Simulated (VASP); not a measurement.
The system is Al5Sn.

```xyz
6
Lattice="5.5590 0.0000 0.0000 -2.7795 4.8142 0.0000 0.0000 0.0000 4.4638" Properties=species:S:1:pos:R:3 pbc="T T T"
Al   -1.3897    2.4071    2.2319
Al    0.0000    3.2095    0.0000
Al    2.7795    1.6047    0.0000
Al    2.7795    0.0000    2.2319
Al    1.3897    2.4071    2.2319
Sn    0.0000    0.0000    0.0000
```

The cell was built by a generator and needn't be a form met in nature.

The cell isn't the ideal one: species swapped into the CeFe5 type (P6/mmm, No. 191).

* Program: VASP 6.6.1
* Task: relaxation of cell and atoms
* Functional: PBE
* Potentials or basis: VASP PAW PBE potentials, release 64 (Al, Sn_d)
* Cutoff: 600 eV
* k mesh: 9 × 9 × 8
* Occupations: gaussian, width 0.1 eV
* Spin: no spin polarisation

At the start: pressure -0.0 GPa; volume 19.91 Å³/atom.

Task: How do energy, volume and symmetry change on relaxing?

Result: Over 5 steps the energy falls by 3.6 meV/atom and the volume is 19.83 Å³/atom (-0.4 %); space group P6/mmm (No. 191, to 0.05 Å).

The path:
| step | energy change (eV) | largest force (eV/Å) | pressure (GPa) | volume (Å³) |
| --- | --- | --- | --- | --- |
| 1 | 0.0000 | 0.0000 | -0.03 | 119.46 |
| 2 | -0.0181 | 0.0000 | -0.15 | 119.38 |
| 3 | -0.0212 | 0.0000 | -0.13 | 119.31 |
| 4 | -0.0212 | 0.0000 | -0.15 | 119.32 |
| 5 | -0.0214 | 0.0000 | 0.03 | 118.96 |

Final structure:
```
Al Sn
1.0
     5.49883    0.00000    0.00000
    -2.74942    4.76213    0.00000
     0.00000    0.00000    4.54269
Al Sn
5 1
Direct
  0.00000 0.50000 0.50000
  0.33333 0.66667 0.00000
  0.66667 0.33333 0.00000
  0.50000 0.00000 0.50000
  0.50000 0.50000 0.50000
  0.00000 0.00000 0.00000
```

The PBE cell relaxation behind this (6 atoms in its input) took 4.8 min on one MPI rank of Intel Xeon Platinum 8559C (Emerald Rapids). Command: `mpirun -np 1 vasp_std > vasp.out`. The host was shared with other jobs.

A closer look at the VASP input:

There is a warning in the output of the VASP run above:

```
Your highest band is occupied at some k-points! Unless you are
performing a calculation for an insulator or semiconductor, without
unoccupied bands, you have included TOO FEW BANDS!! Please increase
the parameter NBANDS in file INCAR to ensure that the highest band
is unoccupied at all k-points. It is always recommended to include
a few unoccupied bands to accelerate the convergence of
molecular-dynamics runs (even for insulators or semiconductors),
since the presence of unoccupied bands improves wavefunction
prediction and helps to suppress 'band-crossings'.
```

With 18 bands the highest one wasn't always empty. A run without an empty band can't tell whether further states should be occupied, and if they should, its results are off.

So the calculation was run again with this line in the INCAR, all else as before:

```
NBANDS = 26
```

The warning no longer appears.

|  | first run | second run |
| --- | --- | --- |
| relaxed volume per atom (Å³) | 19.83 | 19.82 |
| relaxed length of the first cell vector (Å) | 5.499 | 5.498 |
| relaxed length of the third cell vector (Å) | 4.543 | 4.544 |

Here the values hardly move, which could only be known by checking.

Both runs used VASP 6.6.1, the later one in a build with local bug fixes. The second took 7.1 min on one core of an Intel Xeon 6975P-C, on a shared host.
